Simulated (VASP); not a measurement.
Here is a VASP 6.6.1 calculation.

File INCAR:

```
PREC     = Accurate       # precision mode
ENCUT    = 600            # plane-wave cutoff, eV
EDIFF    = 1E-7           # SCF threshold, eV
ISMEAR   = 0              # smearing method
SIGMA    = 0.1            # smearing width, eV
LREAL    = F              # projectors in reciprocal space
LASPH    = T              # aspherical terms in the spheres
NELM     = 120            # most SCF steps
ALGO     = Normal         # electronic algorithm
ISIF     = 3              # what is computed and relaxed
LWAVE    = F              # write WAVECAR
LCHARG   = F              # write CHGCAR
GGA      = CA             # functional
IBRION   = 2              # ionic algorithm
NSW      = 100            # ionic steps
EDIFFG   = -0.002         # ionic threshold
GGA_COMPAT= F            
NELMIN   = 4
```

File KPOINTS:

```
regular mesh
0
Gamma
  12 12 8
```

POSCAR

```
Mg
1.0
    3.2093000000      0.0000000000      0.0000000000
   -1.6046500000      2.7793353300      0.0000000000
    0.0000000000      0.0000000000      5.2103000000
Mg
2
Direct
    0.3333333300      0.6666666700      0.2500000000
    0.6666666700      0.3333333300      0.7500000000
```

Potentials or basis: VASP PAW LDA potentials, release 64 (Mg_sv).

Run with:

```bash
$ cat potpaw_LDA.64/Mg_sv/POTCAR > POTCAR
$ mpirun -np 1 vasp_std > vasp.out
```

(1) Predict the space group after relaxing (to 0.1 Å).

(2) What does it give for the band gap on the k mesh?

(3) Estimate the relaxed volume.

(4) What does it give for the relaxed cell?

Answers

(1) P6_3/mmc (No. 194).

(2) zero (bands 10 and 11 overlap by 2.06 eV).

(3) 21.33 Å³/atom.

(4) a = 3.138 Å, b = 3.138 Å, c = 5.002 Å, α = 90.00°, β = 90.00°, γ = 120.00°.

Caveat: the cutoff is under 1.25 times the usual one of these potentials, so pressure, stress and relaxed cells hold a basis-set (Pulay) error.

A second look at the settings:

A setting needs another look in the VASP run above. ENCUT = 600 eV leaves little margin over the default cutoff (ENMAX) of the Mg_sv potential. An incomplete basis shows most in the stress, where it acts as a false pressure (Pulay stress), and so also in a relaxed cell. The usual choice for stresses is about 1.3 times the largest ENMAX.

So the calculation was run again with this line in the INCAR, all else as before:

```
ENCUT = 650
```

|  | first run | second run |
| --- | --- | --- |
| relaxed volume per atom (Å³) | 21.33 | 21.22 |
| relaxed length of the first cell vector (Å) | 3.138 | 3.132 |
| relaxed length of the third cell vector (Å) | 5.002 | 4.997 |

Here the values hardly move, which could only be known by checking.

Both runs used VASP 6.6.1, the later one in a build with local bug fixes that don't change this comparison. The second took 224 s on one core of an Intel Xeon 6975P-C, on a shared host.
